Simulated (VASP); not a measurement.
# MgO (P4/mmm) in VASP: a series of runs, part 2 of 2

VASP 6.6.1. The steps go on from the part before.

## Step 4: Relaxation of cell and atoms, PBE

File INCAR:

```
PREC     = Accurate       # precision mode
ENCUT    = 600            # plane-wave cutoff, eV
EDIFF    = 1E-6           # SCF threshold, eV
ISMEAR   = 0              # smearing method
SIGMA    = 0.02           # smearing width, eV
LREAL    = F              # projectors in reciprocal space
LASPH    = T              # aspherical terms in the spheres
NELM     = 60             # most SCF steps
ALGO     = Normal         # electronic algorithm
ISIF     = 3              # what is computed and relaxed
LWAVE    = F              # write WAVECAR
LCHARG   = F              # write CHGCAR
GGA      = PE             # functional
IBRION   = 2              # ionic algorithm
NSW      = 100            # ionic steps
EDIFFG   = -0.01          # ionic threshold
```

File KPOINTS:

```
Automatic mesh
0
Gamma
  10 10 6
```

File POSCAR:

```
MgO
1.0
    2.8288799266      0.0000000000      0.0000000000
    0.0000000000      2.8288799266      0.0000000000
    0.0000000000      0.0000000000      5.0728982557
Mg O
1 1
Direct
    0.0000000000      0.0000000000      0.0000000000
    0.5000000000      0.5000000000      0.0000000000
```

On the command line:

```sh
$ cat potpaw_PBE.64/Mg/POTCAR potpaw_PBE.64/O/POTCAR > POTCAR
$ mpirun -np 1 vasp_std > vasp.out
```

Wall time 59 s (1 thread of Intel Xeon 6975P-C (Granite Rapids), shared host); peak memory 0.19 GiB.

It converged, with:

- Free energy: -11.1063 eV
- Relaxed volume: 18.49 Å³/atom
- Relaxed cell: a = 2.825 Å, b = 2.825 Å, c = 4.634 Å, α = 90.00°, β = 90.00°, γ = 90.00°
- Space group after relaxing (to 0.05 Å): P4/mmm (No. 123)
- Energy gained by relaxing: 1.0 meV/atom
- Ionic steps: 13
- Pressure after relaxing: 0.0 GPa
- Band gap on the k mesh: 2.15 eV, indirect (least direct gap 2.42 eV)

The path:
```tsv
step	energy change (eV)	largest force (eV/Å)	pressure (GPa)	volume (Å³)
1	0.0000	0.0000	-0.31	40.60
2	-0.0001	0.0000	0.19	40.37
3	-0.0001	0.0000	-0.02	40.47
4	-0.0002	0.0000	-0.03	40.44
5	-0.0002	0.0000	-0.03	40.34
6	-0.0004	0.0000	-0.04	40.16
7	-0.0007	0.0000	-0.10	39.79
8	-0.0012	0.0000	-0.19	39.05
9	-0.0017	0.0000	-0.36	37.57
10	-0.0018	0.0000	-0.33	37.55
11	-0.0018	0.0000	-0.28	37.47
12	-0.0019	0.0000	-0.18	37.30
13	-0.0019	0.0000	-0.02	36.98
```

Final structure:
```yaml
crystal:
  lattice:
    - [2.82498, 0.00000, 0.00000]
    - [0.00000, 2.82498, 0.00000]
    - [0.00000, 0.00000, 4.63363]
  atoms:
    - { symbol: Mg, position: [0.00000, 0.00000, 0.00000] }
    - { symbol: O, position: [0.50000, 0.50000, 0.00000] }
```

Levels at points of the mesh, in eV from the valence-band top:
```csv
k point,band 2,band 3,band 4,band 5,band 6,band 7
"(0.00, 0.00, 0.00)",-1.68,-0.27,-0.27,2.15,9.30,10.52
"(0.50, 0.00, 0.00)",-3.81,-0.76,-0.26,6.88,7.32,8.47
"(0.50, 0.50, 0.00)",-2.79,-2.79,0.00,8.07,11.90,12.16
"(0.00, 0.00, 0.50)",-2.26,-0.26,-0.26,4.94,5.18,12.39
"(0.50, 0.00, 0.50)",-3.75,-0.98,-0.25,5.62,9.25,9.99
"(0.50, 0.50, 0.50)",-2.77,-2.77,-0.10,9.40,9.94,9.94
```

A k mesh can miss the band edges. Expect the measured gap to be larger: semilocal functionals such as PBE lack the derivative discontinuity.

## Step 5: Relaxation of cell and atoms, PBE

INCAR, as its differences from that of step 4:

```diff
@@ -2,3 +2,3 @@
 ENCUT    = 600            # plane-wave cutoff, eV
-EDIFF    = 1E-6           # SCF threshold, eV
+EDIFF    = 1E-7           # SCF threshold, eV
 ISMEAR   = 0              # smearing method
@@ -7,3 +7,3 @@
 LASPH    = T              # aspherical terms in the spheres
-NELM     = 60             # most SCF steps
+NELM     = 120            # most SCF steps
 ALGO     = Normal         # electronic algorithm
@@ -16 +16,3 @@
 EDIFFG   = -0.01          # ionic threshold
+GGA_COMPAT= F            
+NELMIN   = 4
```

KPOINTS is that of step 4.

POSCAR is that of step 4.

Potentials or basis: VASP PAW PBE potentials, release 64 (Mg_sv, O).

On the command line:

```sh
$ cat potpaw_PBE.64/Mg_sv/POTCAR potpaw_PBE.64/O/POTCAR > POTCAR
$ mpirun -np 1 vasp_std > vasp.out
```

Run time: 2.6 min. Hardware: 1 thread of Intel Xeon 6975P-C (Granite Rapids), shared host; peak memory 0.2 GiB.

It converged, with:

* Free energy: -11.1054 eV
* Relaxed volume: 17.22 Å³/atom
* Relaxed cell: a = 2.827 Å, b = 2.827 Å, c = 4.309 Å, α = 90.00°, β = 90.00°, γ = 90.00°
* Space group after relaxing (to 0.05 Å): P4/mmm (No. 123)
* Energy gained by relaxing: 5.5 meV/atom
* Ionic steps: 14
* Pressure after relaxing: 0.1 GPa
* Band gap on the k mesh: 2.04 eV, indirect (least direct gap 2.35 eV)

The path:
| step | energy change (eV) | largest force (eV/Å) | pressure (GPa) | volume (Å³) |
| --- | --- | --- | --- | --- |
| 1 | 0.0000 | 0.0000 | 0.00 | 40.60 |
| 2 | -0.0002 | 0.0000 | -0.21 | 40.59 |
| 3 | -0.0002 | 0.0000 | -0.31 | 40.59 |
| 4 | -0.0003 | 0.0000 | -0.30 | 40.54 |
| 5 | -0.0006 | 0.0000 | -0.29 | 40.40 |
| 6 | -0.0012 | 0.0000 | -0.27 | 40.13 |
| 7 | -0.0023 | 0.0000 | -0.24 | 39.57 |
| 8 | -0.0047 | 0.0000 | -0.18 | 38.45 |
| 9 | -0.0095 | 0.0000 | 0.02 | 36.22 |
| 10 | -0.0037 | 0.0000 | 0.79 | 31.80 |
| 11 | -0.0107 | 0.0000 | 0.14 | 35.19 |
| 12 | -0.0109 | 0.0000 | 0.25 | 34.49 |
| 13 | -0.0093 | 0.0000 | -0.87 | 34.12 |
| 14 | -0.0109 | 0.0000 | 0.07 | 34.44 |

Final structure:
```cif
data_structure
_symmetry_space_group_name_H-M 'P 1'
_symmetry_Int_Tables_number 1
_cell_length_a 2.8270
_cell_length_b 2.8270
_cell_length_c 4.3091
_cell_angle_alpha 90.000
_cell_angle_beta 90.000
_cell_angle_gamma 90.000
_cell_volume 34.44
loop_
_atom_site_label
_atom_site_type_symbol
_atom_site_fract_x
_atom_site_fract_y
_atom_site_fract_z
_atom_site_occupancy
Mg1 Mg 0.00000 0.00000 0.00000 1
O1 O 0.50000 0.50000 0.00000 1
```

Levels at points of the mesh, in eV from the valence-band top:
```tsv
k point	band 5	band 6	band 7	band 8	band 9	band 10	band 11	band 12
(0.00, 0.00, 0.00)	-16.37	-1.57	-0.31	-0.31	2.04	10.11	11.22	12.13
(0.50, 0.00, 0.00)	-15.60	-3.86	-0.73	-0.30	6.75	7.27	9.08	14.11
(0.50, 0.50, 0.00)	-15.25	-2.82	-2.82	0.00	7.82	11.82	11.82	12.63
(0.00, 0.00, 0.50)	-16.34	-2.40	-0.30	-0.30	5.15	5.70	12.40	16.90
(0.50, 0.00, 0.50)	-15.59	-3.75	-1.08	-0.30	5.39	9.49	10.55	10.57
(0.50, 0.50, 0.50)	-15.24	-2.77	-2.77	-0.17	9.70	9.72	9.72	9.81
```

Caveat: the cutoff is under 1.25 times the usual one of these potentials, so pressure, stress and relaxed cells hold a basis-set (Pulay) error; the volume moved by over 15 % at a fixed basis, so the end points are rough.

## Step 6: Overview

```tsv
task	potentials or basis	cell	k mesh	cutoff (eV)	smearing	second run	gap on the mesh (eV)	pressure (GPa)	relaxed volume (Å³/atom)
single point	VASP PAW PBE potentials, release 64 (Mg, O)	a = 5.347, b = 5.347, c = 4.000 Å, angles 68.0, 68.0, 43.9°, 4 atoms	6 × 6 × 6	520	gaussian 0.1 eV	-	2.11	-0.2	-
relaxation of cell and atoms	VASP PAW PBE potentials, release 64 (Mg, O)	relaxed from a = 2.829, b = 2.829, c = 4.537 Å, 2 atoms	10 × 10 × 6	600	gaussian 0.02 eV	-	2.12	0.0	18.10
relaxation of cell and atoms	VASP PAW PBE potentials, release 64 (Mg, O)	relaxed from a = 2.829, b = 2.829, c = 5.073 Å, 2 atoms	10 × 10 × 6	600	gaussian 0.02 eV	-	2.15	0.0	18.49
relaxation of cell and atoms	VASP PAW PBE potentials, release 64 (Mg_sv, O)	relaxed from a = 2.829, b = 2.829, c = 5.073 Å, 2 atoms	10 × 10 × 6	600	gaussian 0.02 eV	valence_matched	2.04	0.1	17.22
```

Alike in all rows: level PBE; no spin polarisation.

Caveats: the cutoff is under 1.25 times the usual one of these potentials, so pressure, stress and relaxed cells hold a basis-set (Pulay) error (some runs); the volume moved by over 15 % at a fixed basis, so the end points are rough (some runs).

Total energies depend on the potentials used, so only differences within one code and one set of settings carry meaning.

Refining the calculation:

There is a fault in the input of one of the VASP runs behind these results (MgO, PBE, 10×10×6 mesh, Mg_sv). ENCUT = 600 eV leaves little margin over the default cutoff (ENMAX) of the Mg_sv potential. An incomplete basis shows most in the stress, where it acts as a false pressure (Pulay stress), and so also in a relaxed cell. The usual choice for stresses is about 1.3 times the largest ENMAX.

So the calculation was run again with this line in the INCAR, and nothing else changed:

```
ENCUT = 650
```

|  | first run | second run |
| --- | --- | --- |
| relaxed volume per atom (Å³) | 17.22 | 17.61 |
| relaxed length of the first cell vector (Å) | 2.827 | 2.827 |
| relaxed length of the third cell vector (Å) | 4.309 | 4.407 |
| gap on the k mesh (eV) | 2.04 | 2.08 |

With the change the relaxed volume per atom grows by 0.39 Å³ (2.3 %). As far as this setting goes, the second run's values are the better ones. But the second run ends far from its input cell, whose plane waves it kept, so it should be relaxed again from there. The other settings and the input cell are as before, and weren't tested.

Both runs used VASP 6.6.1, the later one in a build with local bug fixes that don't change this comparison. The second took 176 s on one core of an Intel Xeon 6975P-C, on a shared host.
